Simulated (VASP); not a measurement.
Crystal: BeB.

```
Be B
1.0
     2.38720    0.00000    0.00000
    -1.19360    2.06737    0.00000
     0.00000    0.00000    9.45343
Be B
3 3
Direct
  0.00000 0.00000 0.66667
  0.00000 0.00000 0.00000
  0.00000 0.00000 0.33333
  0.33333 0.66667 0.83333
  0.33333 0.66667 0.16667
  0.66667 0.33333 0.50000
```

```yaml
Program: VASP 6.6.1
Task: relaxation of cell and atoms
Functional: PBE
Potentials_or_basis: VASP PAW PBE potentials, release 64 (Be, B)
Cutoff: 600 eV
k_mesh: 12 × 12 × 2
Occupations: gaussian, width 0.1 eV
Spin: no spin polarisation
```

At the start: pressure -10.9 GPa; volume 7.78 Å³/atom.

Problem. Where does the relaxation end?

Solution. Over 6 steps the energy falls by 39.0 meV/atom and the volume is 7.06 Å³/atom (-9.3 %); space group P-6m2 (No. 187, to 0.05 Å).

Step by step:
```csv
step,energy change (eV),largest force (eV/Å),pressure (GPa),volume (Å³)
1,0.0000,0.1879,-10.88,46.65
2,-0.2098,0.0749,-1.86,43.17
3,-0.2244,0.0712,1.67,42.10
4,-0.2334,0.0692,-0.22,42.36
5,-0.2339,0.0685,0.09,42.31
6,-0.2342,0.0216,0.00,42.34
```

Final structure:
```cif
data_structure
_symmetry_space_group_name_H-M 'P 1'
_symmetry_Int_Tables_number 1
_cell_length_a 2.2690
_cell_length_b 2.2690
_cell_length_c 9.4962
_cell_angle_alpha 90.000
_cell_angle_beta 90.000
_cell_angle_gamma 120.000
_cell_volume 42.34
loop_
_atom_site_label
_atom_site_type_symbol
_atom_site_fract_x
_atom_site_fract_y
_atom_site_fract_z
_atom_site_occupancy
Be1 Be 0.00000 0.00000 0.66558 1
Be2 Be 0.00000 0.00000 0.00000 1
Be3 Be 0.00000 0.00000 0.33442 1
B1 B 0.33333 0.66667 0.83397 1
B2 B 0.33333 0.66667 0.16603 1
B3 B 0.66667 0.33333 0.50000 1
```

Time and hardware: the PBE cell relaxation behind this (6 atoms in its input) took 88 s of wall time on one MPI rank of Intel Xeon Platinum 8259CL (Skylake/Cascade Lake). The command was `mpirun -np 1 vasp_std > vasp.out`. The host was shared, so the time is rough.

Follow-up:

There is a warning in the output of the VASP run above:

```
Your highest band is occupied at some k-points! Unless you are
performing a calculation for an insulator or semiconductor, without
unoccupied bands, you have included TOO FEW BANDS!! Please increase
the parameter NBANDS in file INCAR to ensure that the highest band
is unoccupied at all k-points. It is always recommended to include
a few unoccupied bands to accelerate the convergence of
molecular-dynamics runs (even for insulators or semiconductors),
since the presence of unoccupied bands improves wavefunction
prediction and helps to suppress 'band-crossings'.
```

With 11 bands the highest one wasn't always empty. A run without an empty band can't tell whether further states should be occupied, and if they should, its results are off.

So the calculation was run again with this line in the INCAR, all else as before:

```
NBANDS = 17
```

The warning no longer appears.

|  | first run | second run |
| --- | --- | --- |
| relaxed volume per atom (Å³) | 7.06 | 7.06 |
| relaxed length of the first cell vector (Å) | 2.269 | 2.269 |
| relaxed length of the third cell vector (Å) | 9.496 | 9.496 |

Here the values hardly move, which could only be known by checking.

Both runs used VASP 6.6.1, the later one in a build with local bug fixes. The second took 57 s on one core of an Intel Xeon 6975P-C, on a shared host.
